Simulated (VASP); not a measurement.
Crystal: MgO (de600).

```
Mg O
1.0
     0.00000    2.08059    2.08059
     2.08059    0.00000    2.08059
     2.08059    2.08059    0.00000
Mg O
1 1
Direct
  0.00000 0.00000 0.00000
  0.50000 0.50000 0.50000
```

Base run:

| Property | Result |
| --- | --- |
| Program | VASP 6.6.1 |
| Functional | LDA |
| Potentials or basis | VASP PAW LDA potentials, release 64 (Mg_sv, O) |
| Cutoff | 600 eV |
| k mesh | 8 × 8 × 8 |
| Occupations | gaussian, width 0.1 eV |
| Spin | no spin polarisation |

Its results: band gap on the k mesh 5.04 eV, direct; pressure 0.1 GPa.

Question: The run is repeated on the same cell with these changes: potentials or basis from VASP PAW LDA potentials, release 64 (Mg_sv, O) to VASP PAW LDA potentials, release 64 (Mg, O); cutoff from 600 eV to 520 eV; further incar settings from ALGO = Normal; EDIFF = 1e-06; NBANDS = 15 to ALGO = Normal; EDIFF = 1e-06; NBANDS = 11; valence electrons from 16 to 8. What comes out?

Answer: Band gap on the k mesh 5.02 eV, direct; pressure -1.9 GPa.

Caveats: the cutoff is under 1.25 times the usual one of these potentials, so pressure, stress and relaxed cells hold a basis-set (Pulay) error (some runs).


Checking the settings:

A setting needs another look in one of the VASP runs behind these results (MgO, LDA, 8×8×8 mesh, Mg_sv). ENCUT = 600 eV leaves little margin over the default cutoff (ENMAX) of the Mg_sv potential. An incomplete basis shows most in the stress, where it acts as a false pressure (Pulay stress), and so also in a relaxed cell. The usual choice for stresses is about 1.3 times the largest ENMAX.

So the calculation was run again with this line in the INCAR, and nothing else changed:

```
ENCUT = 650
```

|  | first run | second run |
| --- | --- | --- |
| pressure (GPa) | 0.14 | -0.25 |
| gap on the k mesh (eV) | 5.04 | 5.04 |

With the change the pressure falls by 0.39 GPa. As far as this setting goes, the second run's values are the better ones. The other settings and the input cell are as before, and weren't tested.

Both runs used VASP 6.6.1, the later one in a build with local bug fixes that don't change this comparison. The second took 3.5 s on one core of an Intel Xeon 6975P-C, on a shared host.

Launch command of the runs: `mpirun -np 1 vasp_std > vasp.out`
